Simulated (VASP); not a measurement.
# InSe: formation energy of a vacancy on the In site, part 2 of 9

Wanted: what a vacancy on the In site costs in InSe and how the lattice relaxes round it. The start is a cell from a database of measured crystal structures.

VASP 6.6.1, plane waves and PAW; the level of theory is named at each step.

So far. Step 2 (The host at zero pressure): The run ended after 12 ionic steps, 1.932 eV below its first step, once forces and stress met EDIFFG = -0.02. The relaxed cell has a = 4.029, c = 17.014 Å (conventional setting).

The database entry behind the starting cell differs from later determinations by our own check (c about 1.7 % long), so it need not match the best structure at ambient conditions.

## 3. Screening in the host

Level of this step: PBEsol; plane waves and PAW (In, Se) (VASP).

Charged cells interact with their images through the host's screening, so the correction needs its dielectric constant.

Contents of INCAR:

```
SYSTEM = InSe
PREC = Accurate
ENCUT = 300
EDIFF = 1E-08
NELM = 120
ISMEAR = 0
SIGMA = 0.05
LREAL = .FALSE.
ALGO = Normal
GGA = PS
NBANDS = 26
LWAVE = .FALSE.
LCHARG = .FALSE.
KPAR = 4
LEPSILON = .TRUE.
IBRION = 8
NSW = 1
```

Contents of POSCAR:

```
InSe
1.0
    4.0286037980      0.0000000000      0.0000000000
   -2.0143018990      3.4888732309      0.0000000000
    0.0000000000      0.0000000000     17.0140360000
In Se
4 4
Direct
    0.6666666667      0.3333333333      0.8314070554
    0.3333333333      0.6666666667      0.3314070554
    0.6666666667      0.3333333333      0.6685929446
    0.3333333333      0.6666666667      0.1685929446
    0.6666666667      0.3333333333      0.4070062334
    0.3333333333      0.6666666667      0.9070062334
    0.6666666667      0.3333333333      0.0929937666
    0.3333333333      0.6666666667      0.5929937666
```

Contents of KPOINTS:

```
Automatic mesh
0
Gamma
7 7 2
0 0 0
```

The projector-augmented-wave data sets are In and Se (PBE family, release 64).

On the command line:

```sh
> mpirun -np 4 vasp_std
```

The log of the run:

```text
[banner, memory and clock lines left out]
running    4 mpi-ranks, on    1 nodes
 distrk:  each k-point on    1 cores,    4 groups
 distr:  one band on    1 cores,    1 groups

 POSCAR found type information on POSCAR InSe
 POSCAR found :  2 types and       8 ions
 [... a notice as in an earlier step ...]

 LDA part: xc-table for (Slater+PW92), standard interpolation
 POSCAR, INCAR and KPOINTS ok, starting setup
 FFT: planning ... GRIDC
 FFT: planning ... GRID_SOFT
 FFT: planning ... GRID
 WAVECAR not read
 entering main loop
       N       E                     dE             d eps       ncg     rms          rms(c)
DAV:   1     0.140072750914E+03    0.14007E+03   -0.95073E+03   832   0.709E+02
DAV:   2    -0.176587086900E+02   -0.15773E+03   -0.15204E+03  1098   0.148E+02
DAV:   3    -0.318627433702E+02   -0.14204E+02   -0.14118E+02  1062   0.491E+01
DAV:   4    -0.320791664165E+02   -0.21642E+00   -0.21595E+00  1042   0.688E+00
DAV:   5    -0.320828771568E+02   -0.37107E-02   -0.37072E-02  1108   0.825E-01    0.936E+00
DAV:   6    -0.312604686826E+02    0.82241E+00   -0.12314E+00   952   0.416E+00    0.575E+00
DAV:   7    -0.311217878132E+02    0.13868E+00   -0.68706E-01   922   0.278E+00    0.109E+00
DAV:   8    -0.311064087561E+02    0.15379E-01   -0.55456E-02  1040   0.992E-01    0.569E-01
DAV:   9    -0.311060967355E+02    0.31202E-03   -0.99741E-03   912   0.428E-01    0.155E-01
DAV:  10    -0.311061451127E+02   -0.48377E-04   -0.37826E-04  1136   0.848E-02    0.845E-02
DAV:  11    -0.311062147617E+02   -0.69649E-04   -0.19600E-04   930   0.620E-02    0.237E-02
DAV:  12    -0.311062167151E+02   -0.19534E-05   -0.63617E-06  1156   0.102E-02    0.101E-02
DAV:  13    -0.311062188466E+02   -0.21315E-05   -0.33690E-06   970   0.779E-03    0.306E-03
DAV:  14    -0.311062188114E+02    0.35202E-07   -0.26764E-07  1072   0.250E-03    0.845E-04
DAV:  15    -0.311062188383E+02   -0.26882E-07   -0.18298E-07   904   0.177E-03    0.780E-04
DAV:  16    -0.311062189078E+02   -0.69504E-07   -0.44142E-09   812   0.305E-04    0.118E-04
DAV:  17    -0.311062188973E+02    0.10482E-07   -0.11405E-09   526   0.148E-04    0.486E-05
DAV:  18    -0.311062188965E+02    0.84060E-09   -0.41531E-10   494   0.864E-05
   1 F= -.31106219E+02 E0= -.31106219E+02  d E =-.100001E-09
 Linear response reoptimize wavefunctions to high precision
DAV:   1    -0.311062188973E+02   -0.82741E-09   -0.94319E-11   488   0.427E-05
DAV:   2    -0.311062188973E+02    0.45020E-10   -0.23337E-11   488   0.161E-05
 Linear response G [H, r] |phi>, progress :
  Direction:   1
       N       E                     dE             d eps       ncg     rms
 LRF_COMMUTATOR internal error: the vector H(1)-e(1) S(1) |phi(0)> is not orthog
 onal to |phi(0)> (-1.010238355672946E-004,3.446028185027927E-015)
 LRF_COMMUTATOR internal error: the vector H(1)-e(1) S(1) |phi(0)> is not orthog
 onal to |phi(0)> (1.010238304841142E-004,2.345216035259945E-014)
 LRF_COMMUTATOR internal error: the vector H(1)-e(1) S(1) |phi(0)> is not orthog
 onal to |phi(0)> (1.056362833379856E-004,-4.380718877927681E-014)
 LRF_COMMUTATOR internal error: the vector H(1)-e(1) S(1) |phi(0)> is not orthog
 onal to |phi(0)> (-1.056363223922725E-004,-5.599080227236541E-014)
RMM:   1    -0.184998102727E+03   -0.18500E+03    0.17615E+02  2079   0.818E+01
 LRF_COMMUTATOR internal error: the vector H(1)-e(1) S(1) |phi(0)> is not orthog
 onal to |phi(0)> (-1.010303493628219E-004,-6.758807923057386E-015)
 LRF_COMMUTATOR internal error: the vector H(1)-e(1) S(1) |phi(0)> is not orthog
 onal to |phi(0)> (1.010303442335429E-004,-4.503385511722691E-014)
 LRF_COMMUTATOR internal error: the vector H(1)-e(1) S(1) |phi(0)> is not orthog
 onal to |phi(0)> (-1.056860252613477E-004,-9.444506808564679E-014)
 LRF_COMMUTATOR internal error: the vector H(1)-e(1) S(1) |phi(0)> is not orthog
 onal to |phi(0)> (1.056859862979045E-004,-6.422640197456531E-014)
RMM:   2    -0.148691957373E+03    0.36306E+02   -0.34118E+01  1388   0.227E+01
 LRF_COMMUTATOR internal error: the vector H(1)-e(1) S(1) |phi(0)> is not orthog
 onal to |phi(0)> (-1.010303493990915E-004,-2.187692301619526E-014)
 LRF_COMMUTATOR internal error: the vector H(1)-e(1) S(1) |phi(0)> is not orthog
 onal to |phi(0)> (1.010303441856403E-004,-2.567087167837379E-014)
 LRF_COMMUTATOR internal error: the vector H(1)-e(1) S(1) |phi(0)> is not orthog
 onal to |phi(0)> (-1.056860252924294E-004,-3.948360735583911E-014)
 LRF_COMMUTATOR internal error: the vector H(1)-e(1) S(1) |phi(0)> is not orthog
 onal to |phi(0)> (1.056859863155559E-004,-7.050545043629786E-014)
RMM:   3    -0.149080713725E+03   -0.38876E+00   -0.10817E+00  1450   0.387E+00
RMM:   4    -0.149100074552E+03   -0.19361E-01   -0.31865E-02  1560   0.660E-01
RMM:   5    -0.149100630073E+03   -0.55552E-03   -0.18165E-03  1536   0.133E-01
RMM:   6    -0.149100666370E+03   -0.36297E-04   -0.28176E-04  1585   0.296E-02
RMM:   7    -0.149100667854E+03   -0.14837E-05   -0.20886E-04  1585   0.110E-02
RMM:   8    -0.149100669761E+03   -0.19070E-05   -0.23449E-04  1606   0.751E-03
RMM:   9    -0.149100671690E+03   -0.19289E-05   -0.49069E-04  1576   0.696E-03
RMM:  10    -0.149100671842E+03   -0.15218E-06   -0.35422E-04  1465   0.688E-03
RMM:  11    -0.149100673267E+03   -0.14255E-05    0.65569E-05  1403   0.686E-03
 Linear response G [H, r] |phi>, progress :
  Direction:   2
       N       E                     dE             d eps       ncg     rms
RMM:   1    -0.207830064372E+03   -0.20783E+03   -0.11851E+02  2017   0.803E+01
RMM:   2    -0.172725984072E+03    0.35104E+02   -0.33449E+01  1405   0.220E+01
RMM:   3    -0.173225487831E+03   -0.49950E+00   -0.99352E-01  1435   0.367E+00
RMM:   4    -0.173246150301E+03   -0.20662E-01   -0.31426E-02  1570   0.639E-01
RMM:   5    -0.173246730439E+03   -0.58014E-03   -0.19996E-03  1547   0.128E-01
RMM:   6    -0.173246758460E+03   -0.28021E-04   -0.49724E-04  1591   0.293E-02
RMM:   7    -0.173246759878E+03   -0.14186E-05   -0.42956E-04  1577   0.112E-02
RMM:   8    -0.173246761250E+03   -0.13718E-05   -0.47659E-04  1611   0.795E-03
RMM:   9    -0.173246762462E+03   -0.12119E-05   -0.73734E-04  1579   0.743E-03
RMM:  10    -0.173246762024E+03    0.43789E-06   -0.16921E-04  1480   0.735E-03
RMM:  11    -0.173246763632E+03   -0.16073E-05    0.11845E-05  1400   0.733E-03
 Linear response G [H, r] |phi>, progress :
  Direction:   3
       N       E                     dE             d eps       ncg     rms
RMM:   1    -0.192256077429E+03   -0.19226E+03    0.17470E+02  1947   0.823E+01
RMM:   2    -0.161594472140E+03    0.30662E+02   -0.40867E+01  1417   0.216E+01
RMM:   3    -0.161843511853E+03   -0.24904E+00   -0.16047E+00  1415   0.378E+00
[...]
RMM:   1    -0.776682068358E+01   -0.77668E+01   -0.48866E+01  1609   0.581E+00
RMM:   2    -0.161661454856E+02   -0.83993E+01   -0.27051E-01  1385   0.131E+00    0.631E+00
RMM:   3    -0.142095778149E+02    0.19566E+01   -0.25816E+00  1348   0.468E+00    0.225E+00
RMM:   4    -0.141498040615E+02    0.59774E-01   -0.33870E-01  1436   0.156E+00    0.106E+00
RMM:   5    -0.142509349893E+02   -0.10113E+00   -0.98229E-02  1443   0.111E+00    0.349E-01
RMM:   6    -0.142740090907E+02   -0.23074E-01   -0.62859E-03  1442   0.241E-01    0.237E-01
RMM:   7    -0.143042661911E+02   -0.30257E-01   -0.34560E-03  1403   0.262E-01    0.495E-02
RMM:   8    -0.143035491740E+02    0.71702E-03    0.14993E-04  1476   0.347E-02    0.306E-02
RMM:   9    -0.143053520811E+02   -0.18029E-02    0.30776E-04  1394   0.321E-02    0.636E-03
RMM:  10    -0.143054231548E+02   -0.71074E-04    0.47264E-04  1513   0.821E-03    0.418E-03
RMM:  11    -0.143054754667E+02   -0.52312E-04    0.45327E-04  1399   0.441E-03    0.848E-04
RMM:  12    -0.143054721466E+02    0.33201E-05    0.27462E-04  1547   0.140E-03    0.415E-04
RMM:  13    -0.143054733601E+02   -0.12134E-05    0.16355E-04  1557   0.978E-04    0.118E-04
RMM:  14    -0.143054897482E+02   -0.16388E-04    0.80562E-05  1360   0.784E-04    0.716E-05
RMM:  15    -0.143054874494E+02    0.22988E-05    0.93474E-05  1333   0.777E-04    0.171E-05
RMM:  16    -0.143054873745E+02    0.74904E-07    0.63719E-05  1174   0.765E-04    0.461E-06
 change of polarisation eV/A/(eV/A) component  3 :     0.000    -0.000    27.773
 dielectric tensor                  component  3 :     0.000    -0.000    22.016
 Linear response DOF=           4
 Linear response progress:
  Degree of freedom:   1/  4
       N       E                     dE             d eps       ncg     rms          rms(c)
RMM:   1    -0.719358445956E-02   -0.71936E-02   -0.63278E-03  4913   0.451E-01
RMM:   2    -0.670724218006E-02    0.48634E-03   -0.73055E-04  4532   0.104E-01    0.616E-02
RMM:   3    -0.660955783910E-02    0.97684E-04   -0.54586E-05  4597   0.186E-02    0.358E-02
RMM:   4    -0.651418583199E-02    0.95372E-04   -0.46566E-05  4392   0.184E-02    0.376E-03
RMM:   5    -0.650987835654E-02    0.43075E-05    0.18723E-06  4722   0.316E-03    0.148E-03
RMM:   6    -0.650950431286E-02    0.37404E-06    0.19257E-06  4676   0.923E-04    0.180E-04
RMM:   7    -0.650971780320E-02   -0.21349E-06    0.46108E-07  4829   0.150E-04    0.943E-05
RMM:   8    -0.650966512579E-02    0.52677E-07    0.15468E-07  4614   0.132E-04    0.230E-05
RMM:   9    -0.650964665637E-02    0.18469E-07    0.11111E-07  5034   0.406E-05    0.970E-06
RMM:  10    -0.650966114831E-02   -0.14492E-07    0.12135E-08  4752   0.363E-05    0.295E-06
RMM:  11    -0.650966214391E-02   -0.99560E-09   -0.29277E-08  4960   0.276E-05    0.633E-07
 first order change of Fermi-energy   0.48431E-05
 force on displaced ion       1 direction 1 :  -5.292  -0.001  -0.000
 Born effective charge ion    1 direction 1 :   2.423   0.000  -0.000
 Linear response progress:
  Degree of freedom:   2/  4
       N       E                     dE             d eps       ncg     rms          rms(c)
RMM:   1    -0.156318750530E-01   -0.15632E-01   -0.85936E-03  1940   0.483E-01
RMM:   2    -0.137338746100E-01    0.18980E-02   -0.15184E-03  1367   0.133E-01    0.848E-02
RMM:   3    -0.133957267733E-01    0.33815E-03   -0.40669E-04  1472   0.353E-02    0.549E-02
RMM:   4    -0.131357922798E-01    0.25993E-03   -0.10427E-04  1459   0.369E-02    0.188E-02
RMM:   5    -0.130859759766E-01    0.49816E-04   -0.20582E-05  1498   0.162E-02    0.812E-03
RMM:   6    -0.130889550404E-01   -0.29791E-05   -0.38637E-05  1480   0.438E-03    0.224E-03
RMM:   7    -0.130890701785E-01   -0.11514E-06   -0.20189E-05  1512   0.128E-03    0.855E-04
RMM:   8    -0.130892736887E-01   -0.20351E-06   -0.12946E-05  1423   0.781E-04    0.171E-04
RMM:   9    -0.130882546063E-01    0.10191E-05   -0.36773E-06  1551   0.146E-04    0.883E-05
RMM:  10    -0.130881507724E-01    0.10383E-06   -0.29143E-06  1425   0.140E-04    0.242E-05
RMM:  11    -0.130880727204E-01    0.78052E-07   -0.24902E-06  1584   0.541E-05    0.890E-06
RMM:  12    -0.130880673862E-01    0.53342E-08   -0.24535E-06  1544   0.423E-05    0.374E-06
RMM:  13    -0.130880453964E-01    0.21990E-07   -0.19353E-06  1638   0.383E-05    0.188E-06
RMM:  14    -0.130880435679E-01    0.18285E-08   -0.19792E-06  1561   0.364E-05    0.428E-07
RMM:  15    -0.130880385398E-01    0.50281E-08   -0.19227E-06  1439   0.360E-05    0.134E-07
RMM:  16    -0.130880143458E-01    0.24194E-07   -0.15504E-06  1360   0.359E-05    0.107E-07
RMM:  17    -0.130879989251E-01    0.15421E-07   -0.14380E-06  1285   0.359E-05    0.404E-08
 first order change of Fermi-energy   0.28287E+00
 force on displaced ion       1 direction 3 :   0.000  -0.000 -11.653
 Born effective charge ion    1 direction 3 :   0.000   0.000   1.081
 Linear response progress:
  Degree of freedom:   3/  4
       N       E                     dE             d eps       ncg     rms          rms(c)
RMM:   1    -0.797966501591E-01   -0.79797E-01    0.90944E-02  5599   0.125E+00
RMM:   2    -0.799829405887E-01   -0.18629E-03   -0.25790E-03  4333   0.202E-01    0.817E-02
RMM:   3    -0.801370556344E-01   -0.15412E-03   -0.13505E-04  4666   0.391E-02    0.462E-02
RMM:   4    -0.803528123015E-01   -0.21576E-03   -0.51961E-05  4565   0.272E-02    0.595E-03
RMM:   5    -0.803414278387E-01    0.11384E-04   -0.10352E-06  4766   0.492E-03    0.255E-03
RMM:   6    -0.803356502611E-01    0.57776E-05   -0.31290E-07  4642   0.117E-03    0.830E-04
RMM:   7    -0.803414869262E-01   -0.58367E-05    0.30276E-08  4304   0.767E-04    0.324E-04
RMM:   8    -0.803414591236E-01    0.27803E-07    0.80119E-08  4881   0.283E-04    0.470E-05
RMM:   9    -0.803410632396E-01    0.39588E-06    0.19843E-07  4655   0.163E-04    0.230E-05
RMM:  10    -0.803413440642E-01   -0.28082E-06    0.16493E-07  4746   0.127E-04    0.688E-06
RMM:  11    -0.803413467356E-01   -0.26714E-08    0.18221E-07  5218   0.110E-04    0.167E-06
RMM:  12    -0.803413533039E-01   -0.65684E-08   -0.33652E-09  5277   0.105E-04    0.588E-07
 first order change of Fermi-energy  -0.42682E-04
 force on displaced ion       5 direction 1 :  -5.469  -0.001  -0.001
 Born effective charge ion    5 direction 1 :  -2.491   0.000  -0.000
 Linear response progress:
  Degree of freedom:   4/  4
       N       E                     dE             d eps       ncg     rms          rms(c)
RMM:   1    -0.108326144722E+00   -0.10833E+00    0.86944E-02  1725   0.124E+00
RMM:   2    -0.106727399148E+00    0.15987E-02   -0.22036E-03  1321   0.196E-01    0.872E-02
RMM:   3    -0.106563428961E+00    0.16397E-03   -0.15034E-04  1440   0.428E-02    0.504E-02
RMM:   4    -0.106516752617E+00    0.46676E-04   -0.13750E-04  1467   0.272E-02    0.215E-02
RMM:   5    -0.106501523434E+00    0.15229E-04   -0.44937E-05  1501   0.145E-02    0.786E-03
RMM:   6    -0.106492656434E+00    0.88670E-05   -0.36293E-08  1445   0.388E-03    0.286E-03
RMM:   7    -0.106493949716E+00   -0.12933E-05    0.86575E-07  1493   0.157E-03    0.684E-04
RMM:   8    -0.106495591328E+00   -0.16416E-05   -0.13672E-06  1481   0.548E-04    0.252E-04
RMM:   9    -0.106496412872E+00   -0.82154E-06   -0.10448E-06  1491   0.260E-04    0.800E-05
RMM:  10    -0.106496711663E+00   -0.29879E-06   -0.60048E-07  1484   0.177E-04    0.364E-05
RMM:  11    -0.106496718998E+00   -0.73350E-08   -0.55776E-07  1595   0.101E-04    0.118E-05
RMM:  12    -0.106496782340E+00   -0.63342E-07   -0.10378E-06  1589   0.922E-05    0.345E-06
RMM:  13    -0.106496783760E+00   -0.14196E-08   -0.69381E-07  1687   0.869E-05    0.139E-06
RMM:  14    -0.106496771525E+00    0.12235E-07   -0.46135E-07  1641   0.856E-05    0.578E-07
RMM:  15    -0.106496768706E+00    0.28188E-08   -0.45009E-07  1512   0.852E-05    0.177E-07
RMM:  16    -0.106496765904E+00    0.28022E-08   -0.48083E-07  1457   0.852E-05    0.648E-08
 first order change of Fermi-energy  -0.14559E+00
 force on displaced ion       5 direction 3 :  -0.000   0.000  -6.904
 Born effective charge ion    5 direction 3 :   0.000   0.000  -1.192
 Born effective charges drift removed
 Linear response finished
```

The job ended after 7.3 min (4 MPI ranks of AMD EPYC 7R43, shared host; peak memory 1.9 GiB; 29 min of CPU time).

## Rerun: too coarse a k mesh for the dielectric tensor

The dielectric tensor of the dielectric run in step 3 comes from a 7×7×2 mesh. It converges far more slowly with the k mesh than the energy does, because the transitions with the least energy weigh most and often lie in a small part of the zone. VASP doesn't warn of that, so only denser meshes can show it.

The rerun has a denser mesh (without the modes, to save time). Changes to INCAR:

```diff
-KPAR = 4
-IBRION = 8
-NSW = 1
```

KPOINTS:

```
Automatic mesh
0
Gamma
42 42 12
0 0 0
```

VASP rounds the bands to 32 for these ranks. The runs of the test:

| run | k mesh | ε∞ zz | wall time |
| --- | --- | --- | --- |
| first run | 7×7×2 | 22.016 | 7.3 min |
| the same again | 7×7×2 | 22.016 | 1.7 min (on 32 ranks) |
| test | 11×11×3 | 11.717 | 84 s (on 32 ranks) |
| test | 14×14×4 | 9.799 | 3.1 min (on 32 ranks) |
| test | 21×21×6 | 8.812 | 8.2 min (on 32 ranks) |
| test | 28×28×8 | 8.619 | 17 min (on 32 ranks) |
| rerun | 42×42×12 | 8.546 | 1.6 h |

The last two rows agree within 0.073 in ε∞, so these results are converged in this setting to about that. The first run was on 4 MPI ranks of AMD EPYC 7R43 (Zen 3), shared host. The new runs used another build of VASP 6.6.1, and the rerun was on 8 MPI ranks of AMD EPYC (Zen 3) in a virtual machine, shared host.

ε∞ zz goes from 22.016 to 8.546 (-61.2 %). These values supersede the first ones. Other numbers and conclusions above still rest on the first settings, and may be off too.

[end of part 2 of 9]

[Lines on the potential files, build, host, timing and source positions are cut from VASP's logs without a mark.]

[Logs are printed without paths, hosts, clocks, repeated set-up lines and the standing remarks that a program may print on its own settings, such as how far it seeks lower states.]

[Hosts, paths, dates, database ids (printed as entryN), source tags and the programs' standing remarks are cut or masked in the printed files.]

[In band tables of VASP the shares of atoms and orbitals are scaled to a sum of 1 inside the atoms' spheres.]

[Runs that stopped without an error message from VASP are left out.]
